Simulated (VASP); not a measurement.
# CdS (P6_3mc) in VASP: dielectric tensor with r2SCAN

Aim: the dielectric tensor of CdS with r2SCAN.

Everything below comes from runs of VASP 6.6.1. Logs are shortened: lines on timing, memory, paths and dates and some standing lists are left out, and cuts for length are marked.

## (1) The cell of the first run

Symmetry: P6_3mc, No. 186, hexagonal system. The conventional cell has a = 4.081 Å, b = 4.081 Å, c = 6.631 Å, α = 90.00°, β = 90.00°, γ = 120.00°. Cd (site symmetry 3m) has 4 S at 2.49 to 2.50 Å within 3.3 Å. S (site symmetry 3m) has 4 Cd at 2.49 to 2.50 Å within 3.3 Å.

## (2) Dielectric tensor, r2SCAN (strain -2.0%)

INCAR reads:

```
PREC     = Accurate       # precision mode
ENCUT    = 520            # plane-wave cutoff, eV
EDIFF    = 1E-8           # SCF threshold, eV
ISMEAR   = 0              # smearing method
SIGMA    = 0.01           # smearing width, eV
LREAL    = F              # projectors in reciprocal space
LASPH    = T              # aspherical terms in the spheres
NELM     = 80             # most SCF steps
ALGO     = Normal         # electronic algorithm
ISIF     = 2              # what is computed and relaxed
LWAVE    = F              # write WAVECAR
LCHARG   = F              # write CHGCAR
METAGGA  = R2SCAN         # meta-GGA
LMIXTAU  = T            
LCALCEPS = T
```

KPOINTS reads:

```
Automatic mesh
0
Gamma
  6 6 4
```

POSCAR reads:

```
CdS
1.0
    4.0813092571      0.0000000000      0.0000000000
   -2.0406546285      3.5345174973      0.0000000000
    0.0000000000      0.0000000000      6.6306902802
Cd S
2 2
Direct
    0.3333333333      0.6666666667     -0.0009631164
    0.6666666667      0.3333333333      0.4990368836
    0.3333333333      0.6666666667      0.3759631164
    0.6666666667      0.3333333333      0.8759631164
```

Potentials or basis: VASP PAW PBE potentials, release 64 (Cd, S).

Started as:

```bash
$ cat potpaw_PBE.64/Cd/POTCAR potpaw_PBE.64/S/POTCAR > POTCAR
$ mpirun -np 1 vasp_std > vasp.out
```

OUTCAR:

```text
PREC = Accurate
   ENCUT = 520
   EDIFF = 1E-8
   ISMEAR = 0
   LREAL = F
   LASPH = T
   NELM = 80
   ISIF = 2
   METAGGA = R2SCAN

 ion  position               nearest neighbor table
   1  0.333  0.667  0.999-   4 2.49   4 2.49   4 2.49   3 2.50
   2  0.667  0.333  0.499-   3 2.49   3 2.49   3 2.49   4 2.50
   3  0.333  0.667  0.376-   2 2.49   2 2.49   2 2.49   1 2.50
   4  0.667  0.333  0.876-   1 2.49   1 2.49   1 2.49   2 2.50

  LATTYP: Found a hexagonal cell.
 ALAT       =     4.0813092571
 C/A-ratio  =     1.6246478428

  Lattice vectors:

 A1 = (   4.0813092571,   0.0000000000,   0.0000000000)
 A2 = (  -2.0406546285,   3.5345174973,   0.0000000000)
 A3 = (   0.0000000000,   0.0000000000,   6.6306902802)

Analysis of symmetry for initial positions (statically):
=====================================================================
 Subroutine PRICEL returns:
 Original cell was already a primitive cell.

 Routine SETGRP: Setting up the symmetry group for a
 hexagonal supercell.

 Subroutine GETGRP returns: Found 12 space group operations
 (whereof  6 operations were pure point group operations)
 out of a pool of 24 trial point group operations.

The static configuration has the point symmetry C_3v.
 The point group associated with its full space group is C_6v.

Analysis of symmetry for dynamics (positions and initial velocities):
=====================================================================
 Subroutine PRICEL returns:
 Original cell was already a primitive cell.

 Routine SETGRP: Setting up the symmetry group for a
 hexagonal supercell.

 Subroutine GETGRP returns: Found 12 space group operations
 (whereof  6 operations were pure point group operations)
 out of a pool of 24 trial point group operations.

The dynamic configuration has the point symmetry C_3v.
 The point group associated with its full space group is C_6v.

 Subroutine INISYM returns: Found 12 space group operations
 (whereof  6 operations are pure point group operations),
 and found     1 'primitive' translations

----------------------------------------------------------------------------------------

                                     Primitive cell

  volume of cell :      95.6508

  direct lattice vectors                    reciprocal lattice vectors
     4.081309257  0.000000000  0.000000000     0.245019413  0.141462024  0.000000000
    -2.040654629  3.534517497  0.000000000     0.000000000  0.282924049  0.000000000
     0.000000000  0.000000000  6.630690280     0.000000000  0.000000000  0.150813861

  length of vectors
     4.081309257  4.081309257  6.630690280     0.282924049  0.282924049  0.150813861

  position of ions in fractional coordinates (direct lattice)
     0.333333333  0.666666667  0.999036884
     0.666666667  0.333333333  0.499036884
     0.333333333  0.666666667  0.375963116
     0.666666667  0.333333333  0.875963116

  ion indices of the primitive-cell ions
   primitive index   ion index
                 1           1
                 2           2
                 3           3
                 4           4

----------------------------------------------------------------------------------------

 KPOINTS: Automatic mesh

Automatic generation of k-mesh.
 Grid dimensions read from file:
 generate k-points for:    6    6    4

 Generating k-lattice:

  Cartesian coordinates                     Fractional coordinates (reciprocal lattice)
     0.040836569  0.023577004  0.000000000     0.166666667 -0.000000000  0.000000000
     0.000000000  0.047154008  0.000000000     0.000000000  0.166666667  0.000000000
     0.000000000  0.000000000  0.037703465     0.000000000  0.000000000  0.250000000

  Length of vectors
     0.047154008  0.047154008  0.037703465

[... 37 lines left out ...]
   NGX,Y,Z   is equivalent  to a cutoff of  12.22, 12.22, 12.54 a.u.
   NGXF,Y,Z  is equivalent  to a cutoff of  24.44, 24.44, 25.07 a.u.
 SYSTEM =  unknown system
   PREC   = accura    normal or accurate (medium, high low for compatibility)
   ISTART =      0    job   : 0-new  1-cont  2-samecut
   ICHARG =      2    charge: 1-file 2-atom 10-const
   ISPIN  =      1    spin polarized calculation?
   LNONCOLLINEAR =      F non collinear calculations
   LSORBIT =      F    spin-orbit coupling
   LASPH  =      T    aspherical Exc in radial PAW
   ENCUT  =  520.0 eV  38.22 Ry    6.18 a.u.   7.59  7.59 12.33*2*pi/ulx,y,z
   NELM   =     80;   NELMIN=  2; NELMDL= -5     # of ELM steps
   EDIFF  = 0.1E-07   stopping-criterion for ELM
   LREAL  =      F    real-space projection
   EDIFFG = 0.1E-06   stopping-criterion for IOM
   NSW    =      0    number of steps for IOM
   IBRION =     -1    ionic relax: 0-MD 1-quasi-New 2-CG
   NFREE  =      0    steps in history (QN), initial steepest desc. (CG)
   ISIF   =      2    stress and relaxation
   ISYM   =      2    0-nonsym 1-usesym 2-fastsym
   POTIM  = 0.5000    time-step for ionic-motion
   TEBEG  =    0.0;   TEEND  =   0.0 temperature during run
   PSTRESS=    0.0 pullay stress
   NELECT =      36.0000    total number of electrons
   NUPDOWN=      -1.0000    fix difference up-down
   EMIN   =  10.00;   EMAX   =-10.00  energy-range for DOS
   EFERMI =   0.00;   METHOD = LEGACY
   ISMEAR =     0;   SIGMA  =   0.01  broadening in eV -4-tet -1-fermi 0-gaus
   EFERMI_NEDOS =   21; number of points for ismear=-14 and -15
   IALGO  =     38    algorithm
   IMIX   =      4    mixing-type and parameters
     AMIX     =   0.40;   BMIX     =  1.00
     AMIX_MAG =   1.60;   BMIX_MAG =  1.00
  volume/ion in A,a.u.               =      23.91       161.37
  Fermi-wavevector in a.u.,A,eV,Ry     =   1.181987  2.233632 19.008623  1.397094
  Thomas-Fermi vector in A             =   2.318250
   LORBIT       =      0    0 simple, 1 ext, 2 COOP (PROOUT), +10 PAW based schemes
   METAGGA = R2SCAN    functional components
   LHFCALC =     F    Hartree Fock is set to
   AEXX    =    0.0000 exact exchange contribution
   IVDW    =     0    specifies the selected vdW correction
   LEPSILON=     F    determine dielectric tensor
   LRPA    =     F    only Hartree local field effects (RPA)
   LRPA       =     F
 non-spin polarized calculation
 Gauss-broadening in eV      SIGMA  =   0.01
  energy-cutoff  :      520.00
  volume of cell :       95.65
 maximum number of plane-waves:      2610
   NGX = 15   NGY = 15   NGZ = 25

 Total electronic dipole moment: p[elc]=(    -0.00000     0.02260    -6.62003 ) |e| Angst

 Total electronic dipole moment: p[elc]=(     0.00000     0.00000    -6.62003 ) |e| Angst

 number of electron      36.0000022 magnetization

 Free energy of the ion-electron system (eV)
  ---------------------------------------------------
  ext. energy  EPLUGINS =         0.00000000
  ---------------------------------------------------
  free energy    TOTEN  =       -59.22747966 eV

  energy without entropy =      -59.22747966  energy(sigma->0) =      -59.22747966

 E-fermi :   1.4164     XC(G=0):  -9.9111

 val. band max:        1.3737584061   @ k =   0.0000   0.0000   0.0000
 cond. band min:   10000.0000000000   @ k =   0.0000   0.0000   0.0000
 fundamental gap:   9998.6262415939
 Fermi energy:         1.4164005348

 k-point     1 :       0.0000    0.0000    0.0000
  band No.  band energies     occupation
      1     -11.7469      2.00000
      2     -11.2745      2.00000
      3      -6.7120      2.00000
      4      -6.7073      2.00000
      5      -6.7073      2.00000
      6      -6.6062      2.00000
[... 589 lines left out ...]
     21   10000.0000      0.00000
     22   10000.0000      0.00000

 [... further k-points ...]

------------------------ aborting loop because EDIFF is reached ----------------------------------------

            Ionic dipole moment: p[ion]=(     0.00000     0.00000    49.65354 ) |e| Angst

 Total electronic dipole moment: p[elc]=(    -0.00000    -0.00000    -6.59682 ) |e| Angst

 MACROSCOPIC STATIC DIELECTRIC TENSOR (including local field effects)
 ------------------------------------------------------
           5.276378     0.000000     0.000000
           0.000000     5.276378     0.000000
          -0.000000     0.000000     5.390025
 ------------------------------------------------------

 PIEZOELECTRIC TENSOR (including local field effects) (e Angst)
          XX          YY          ZZ          XY          YZ          ZX
  --------------------------------------------------------------------------------
  x     0.00000     0.00000     0.00000     0.00000     0.00000     1.86258
  y     0.00000    -0.00000     0.00000     0.00000     1.86257     0.00000
  z     1.82404     1.82404    -3.77275     0.00000     0.00000     0.00000

 PIEZOELECTRIC TENSOR (including local field effects) (C/m^2)
          XX          YY          ZZ          XY          YZ          ZX
  --------------------------------------------------------------------------------
  x     0.00000     0.00000     0.00000     0.00000     0.00000     0.31199
  y     0.00000    -0.00000     0.00000     0.00000     0.31199     0.00000
  z     0.30553     0.30553    -0.63195     0.00000     0.00000     0.00000

 BORN EFFECTIVE CHARGES (including local field effects) (in |e|, cummulative output)
 ---------------------------------------------------------------------------------
 ion    1
    1     2.07466     0.00000     0.00000
    2     0.00000     2.07466    -0.00000
    3     0.00000    -0.00000     2.15320
 ion    2
    1     2.07466     0.00000     0.00000
    2     0.00000     2.07466     0.00000
    3    -0.00000     0.00000     2.15320
 ion    3
    1    -2.07466    -0.00000     0.00000
    2    -0.00000    -2.07466    -0.00000
    3    -0.00000     0.00000    -2.15320
 ion    4
    1    -2.07466    -0.00000     0.00000
    2    -0.00000    -2.07466     0.00000
    3     0.00000     0.00000    -2.15320

  FORCE on cell =-STRESS in cart. coord.  units (eV):
  Direction    XX          YY          ZZ          XY          YZ          ZX
  --------------------------------------------------------------------------------------
  -------------------------------------------------------------------------------------
  Total        2.7262862      2.7262862      2.7353714      0.0000000      0.0000000      0.0000000
  in kB       45.6660712     45.6660712     45.8182503      0.0000000      0.0000000      0.0000000
  external PRESSURE =      45.7167976 kB  Pullay stress =       0.0000000 kB

 VOLUME and BASIS-vectors are now :
 -----------------------------------------------------------------------------
  energy-cutoff  :      520.00
  volume of cell :       95.65
      direct lattice vectors                 reciprocal lattice vectors
     4.081309257  0.000000000  0.000000000     0.245019413  0.141462024  0.000000000
    -2.040654629  3.534517497  0.000000000     0.000000000  0.282924049  0.000000000
     0.000000000  0.000000000  6.630690280     0.000000000  0.000000000  0.150813861

 POSITION                                       TOTAL-FORCE (eV/Angst)
 -----------------------------------------------------------------------------------
     -0.00000      2.35634      6.62430        -0.000000     -0.000000      0.004340
      2.04065      1.17817      3.30896         0.000000      0.000000      0.004340
     -0.00000      2.35634      2.49289        -0.000000      0.000000     -0.004340
      2.04065      1.17817      5.80824        -0.000000     -0.000000     -0.004340
 -----------------------------------------------------------------------------------
    total drift:                                0.000000      0.000001     -0.001381

  FREE ENERGIE OF THE ION-ELECTRON SYSTEM (eV)
  ---------------------------------------------------
  free  energy   TOTEN  =       -59.2274796553 eV

  energy  without entropy=      -59.2274796553  energy(sigma->0) =      -59.22747966
```

Run time: 2 h. Hardware: 1 thread of Oxide Virtual Turin-like, shared host; peak memory 0.69 GiB.

What came out:

```yaml
Band_gap_on_the_k_mesh: 1.78 eV
Electronic_dielectric_tensor_diagonal: 5.28, 5.28, 5.39
Born_charges_mean_of_the_diagonal: Cd +2.10; S -2.10 e
```

Levels at points of the mesh, in eV from the valence-band top:
| k point | band 15 | band 16 | band 17 | band 18 | band 19 | band 20 | band 21 | band 22 |
| --- | --- | --- | --- | --- | --- | --- | --- | --- |
| (0.00, 0.00, 0.00) | -0.83 | -0.05 | 0.00 | 0.00 | 1.78 | 3.30 | 6.97 | 6.97 |
| (0.50, 0.00, 0.00) | -2.88 | -2.07 | -1.42 | -0.83 | 4.24 | 4.29 | 5.40 | 7.07 |
| (0.00, 0.00, 0.50) | -0.43 | -0.43 | -0.43 | -0.43 | 3.41 | 3.41 | 6.70 | 6.70 |
| (0.50, 0.00, 0.50) | -1.49 | -1.49 | -1.45 | -1.45 | 3.90 | 3.90 | 5.82 | 5.82 |

Electronic dielectric tensor:
```
5.28 0.00 0.00
0.00 5.28 0.00
0.00 0.00 5.39
```

Born effective charge tensors (e):
atom 1, Cd
```
2.07 0.00 0.00
0.00 2.07 0.00
0.00 0.00 2.15
```
atom 2, Cd
```
2.07 0.00 0.00
0.00 2.07 0.00
0.00 0.00 2.15
```
atom 3, S
```
-2.07  0.00  0.00
 0.00 -2.07  0.00
 0.00  0.00 -2.15
```
atom 4, S
```
-2.07  0.00  0.00
 0.00 -2.07  0.00
 0.00  0.00 -2.15
```

Dipole moments of the cell (e·Å, modulo the quantum; the electronic one includes what the last applied field induces): ionic 0.000, 0.000, 49.654; electronic 0.000, 0.000, -6.597

Caveat: the cell differs from its parent crystal (strain -2.0%); the PAW data sets were made with another functional, which shifts forces and pressure a little.

Where the log of VASP gives a gap of about 10000 eV, its empty bands hold a placeholder energy. The results here don't use that gap.

A second look at the settings:

There is a warning in the output of the VASP run above:

```
One or more components of EFIELD_PEAD are too large for comfort. In
all probability, you are too near to the onset of Zener tunneling.
Possible SOLUTIONS:
) Choose a smaller electric field.
) Use a less dense grid of k-points.
```

The finite field is too strong for this gap and k mesh. Near the onset of Zener tunnelling the polarised state is no longer stable, and the response needn't be linear. A weaker field also needs a tight EDIFF, as the signal shrinks with it.

The run was repeated with this line in the INCAR, all else as before:

```
EFIELD_PEAD = 0.002 0.002 0.002
```

The warning no longer appears.

|  | first run | second run |
| --- | --- | --- |
| electronic dielectric constant, mean of the diagonal | 5.31 | 5.32 |
| largest Born charge in size, mean of the diagonal (e) | 2.10 | 2.19 |

With the change the largest Born charge rises by 0.09 e. The weaker field's signal is nearer the noise of the electronic convergence, so the difference is a guide to the uncertainty rather than a correction.

Both runs used VASP 6.6.1, the later one in a build with local bug fixes that don't change this comparison. The second took 31 min on one core of an Intel Xeon 6975P-C, on a shared host.
